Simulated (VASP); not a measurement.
Wanted: the native input for a VASP 6.6.1 run.

| Property | Result |
| --- | --- |
| Task | G0W0 quasiparticle levels |
| Functional | PBE |
| Potentials or basis | VASP PAW PBE potentials, release 64 (Pb_d_GW, S_GW) |
| Cutoff | 450 eV |
| k mesh | 6 × 6 × 6 |
| Occupations | gaussian, width 0.01 eV |
| Spin | no spin polarisation |
| GW scheme | G0W0 |
| GW iterations | 1 |
| Cutoff of the response function | 100 |
| Frequency points | 50 |
| Empty bands | 118 |
| Further INCAR settings | ALGO = EVGW0; EDIFF = 1e-08; NBANDS = 129 |

Crystal: PbS (Galena).

```xyz
2
Lattice="0.0000 2.9657 2.9657 2.9657 0.0000 2.9657 2.9657 2.9657 0.0000" Properties=species:S:1:pos:R:3 pbc="T T T"
Pb    0.0000    0.0000    0.0000
S     2.9657    2.9657    2.9657
```

One way to write it, as run:

POSCAR

```
PbS
1.0
    0.0000000000      2.9657500000      2.9657500000
    2.9657500000      0.0000000000      2.9657500000
    2.9657500000      2.9657500000      0.0000000000
Pb S
1 1
Direct
    0.0000000000      0.0000000000      0.0000000000
    0.5000000000      0.5000000000      0.5000000000
```

INCAR.step1

```
ALGO = Normal
EDIFF = 1E-8
ENCUT = 450
GGA = PE
ISMEAR = 0
LASPH = T
LCHARG = F
LREAL = F
LWAVE = T
NELM = 100
PREC = Accurate
SIGMA = 0.01
```

INCAR.step2

```
ALGO = Exact
EDIFF = 1E-8
ENCUT = 450
GGA = PE
ISMEAR = 0
ISTART = 1
LASPH = T
LCHARG = F
LOPTICS = T
LREAL = F
LWAVE = T
NBANDS = 129
NELM = 1
PREC = Accurate
SIGMA = 0.01
```

INCAR.step3

```
ALGO = EVGW0
EDIFF = 1E-8
ENCUT = 450
ENCUTGW = 100
GGA = PE
ISMEAR = 0
ISTART = 1
LASPH = T
LCHARG = F
LREAL = F
LWAVE = F
NBANDS = 129
NBANDSGW = 19
NELMGW = 1
NOMEGA = 50
PREC = Accurate
PRECFOCK = Fast
SIGMA = 0.01
```

KPOINTS

```
k-points
0
Gamma
  6 6 6
```

Potentials or basis: VASP PAW PBE potentials, release 64 (Pb_d_GW, S_GW).

The run is started by

```bash
$ cat potpaw_PBE.64/Pb_d_GW/POTCAR potpaw_PBE.64/S_GW/POTCAR > POTCAR
$ cp INCAR.step1 INCAR
$ mpirun -np 1 vasp_std > vasp.out
$ cp INCAR.step2 INCAR
$ mpirun -np 1 vasp_std > vasp.out
$ cp INCAR.step3 INCAR
$ mpirun -np 1 vasp_std > vasp.out
```

It gave:

```json
{"Band gap on the k mesh, mean-field level": "0.36 eV, direct", "Quasiparticle gap": "1.21 eV", "Least direct quasiparticle gap": "1.21 eV"}
```

Caveat: screening cutoff and mesh are small and nothing is extrapolated, so the quasiparticle values aren't converged; spin-orbit coupling is left out, which as a rule narrows the gap of such compounds by several tenths of an eV.

It took 17 min on 1 thread of Intel(R) Xeon(R) 6975P-C (Granite Rapids) (shared host), peak memory 0.9 GiB.

A second look at the settings:

The output of the VASP run above holds a warning:

```
Automatic setting of frequency mesh for GW failed. Frequency mesh
properly not suitable for determining QP energies. Consider
increasing number of kpoints.
```

The frequency grid, with NOMEGA = 50 and OMEGAMAX left to VASP, is too coarse for a Kohn–Sham gap of 0.36 eV. The warning speaks of k-points, but it appears when OMEGAMAX/NOMEGA is more than about half the Kohn–Sham gap, and a denser frequency grid ends it on the same k mesh.

The run was repeated with these lines in the INCAR, all else as before:

```
NOMEGA = 192
OMEGAMAX = 30
```

The warning no longer appears. A third run, with NOMEGA = 288, tests whether that is enough.

|  | first run | second run | third run |
| --- | --- | --- | --- |
| quasiparticle gap (eV) | 1.21 | 0.63 | 0.62 |

The coarse grid made the gap 0.58 eV wider than the second run's. Refining further moves it by only 0.01 eV, so about 0.62 eV is the value to keep from these settings. The k mesh, the bands and the response cutoff are unchanged, so this says nothing about their convergence.

All runs used VASP 6.6.1, the later ones in a build with local bug fixes that don't change this comparison. The second took 16 min on one core of an Intel Xeon 6975P-C, on a shared host.
